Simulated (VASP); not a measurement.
Here is a VASP 6.6.1 calculation.

The input INCAR:

```
SYSTEM = Co
PREC = Accurate ; ENCUT = 600
EDIFF = 1E-7 ; ISMEAR = -1
SIGMA = 0.1 ; LREAL = .False.
LASPH = .True. ; NELM = 60
ALGO = Normal ; ISIF = 3
LWAVE = .False. ; LCHARG = .False.
GGA = RP ; IBRION = 2
NSW = 80 ; EDIFFG = -0.01
```

KPOINTS

```
regular mesh
0
Gamma
  14 14 4
  0 0 0
```

POSCAR

```
Co
1.0
    2.5018845205      0.0000000000      0.0000000000
   -1.2509422603      2.1666955521      0.0000000000
    0.0000000000      0.0000000000      8.1711548441
Co
4
Direct
    0.0000000000      0.0000000000      0.0000000000
    0.0000000000      0.0000000000      0.5000000000
    0.3333333333      0.6666666667      0.2500000000
    0.6666666667      0.3333333333      0.7500000000
```

Potentials or basis: VASP PAW PBE potentials, release 64 (Co).

The run is started by

```sh
$ cat potpaw_PBE.64/Co/POTCAR > POTCAR
$ mpirun -np 1 vasp_std > vasp.out
```

Problem. Estimate the space group after relaxing (to 0.1 Å).

Solution. P6_3/mmc (No. 194).

Problem. What does it give for the relaxed volume?

Solution. 10.58 Å³/atom.

Problem. What does it give for the relaxed cell?

Solution. a = 2.466 Å, b = 2.466 Å, c = 8.030 Å, α = 90.00°, β = 90.00°, γ = 120.00°.

Final structure:
```
CELL_PARAMETERS angstrom
2.46647 0.00000 0.00000
-1.23323 2.13602 0.00000
0.00000 0.00000 8.03045
ATOMIC_POSITIONS crystal
Co 0.00000 0.00000 0.00000
Co 0.00000 0.00000 0.50000
Co 0.33333 0.66667 0.25000
Co 0.66667 0.33333 0.75000
```

Caveat: the highest band isn't always empty, so the run may have too few bands; the PAW data sets were made with another functional, which shifts forces and pressure a little; the run has no spin polarisation. Spin polarisation is off, so any magnetic state and its effect on volume and gap are missing.

The RPBE cell relaxation behind this (4 atoms in its input) took 8.8 min on one MPI rank of Intel Xeon 8259CL. The host was shared with other jobs, which can slow a run.

A closer look at the VASP input:

The output of the VASP run above holds a warning:

```
Your highest band is occupied at some k-points! Unless you are
performing a calculation for an insulator or semiconductor, without
unoccupied bands, you have included TOO FEW BANDS!! Please increase
the parameter NBANDS in file INCAR to ensure that the highest band
is unoccupied at all k-points. It is always recommended to include
a few unoccupied bands to accelerate the convergence of
molecular-dynamics runs (even for insulators or semiconductors),
since the presence of unoccupied bands improves wavefunction
prediction and helps to suppress 'band-crossings'.
```

With 22 bands the highest one wasn't always empty. A run without an empty band can't tell whether further states should be occupied, and if they should, its results are off.

So the calculation was run again with this line in the INCAR, and nothing else changed:

```
NBANDS = 31
```

The warning no longer appears.

|  | first run | second run |
| --- | --- | --- |
| relaxed volume per atom (Å³) | 10.58 | 10.57 |
| relaxed length of the first cell vector (Å) | 2.466 | 2.466 |
| relaxed length of the third cell vector (Å) | 8.030 | 8.026 |

Here the values hardly move, which could only be known by checking.

Both runs used VASP 6.6.1, the later one in a build with local bug fixes. The second took 231 s on one core of an Intel Xeon 6975P-C, on a shared host.
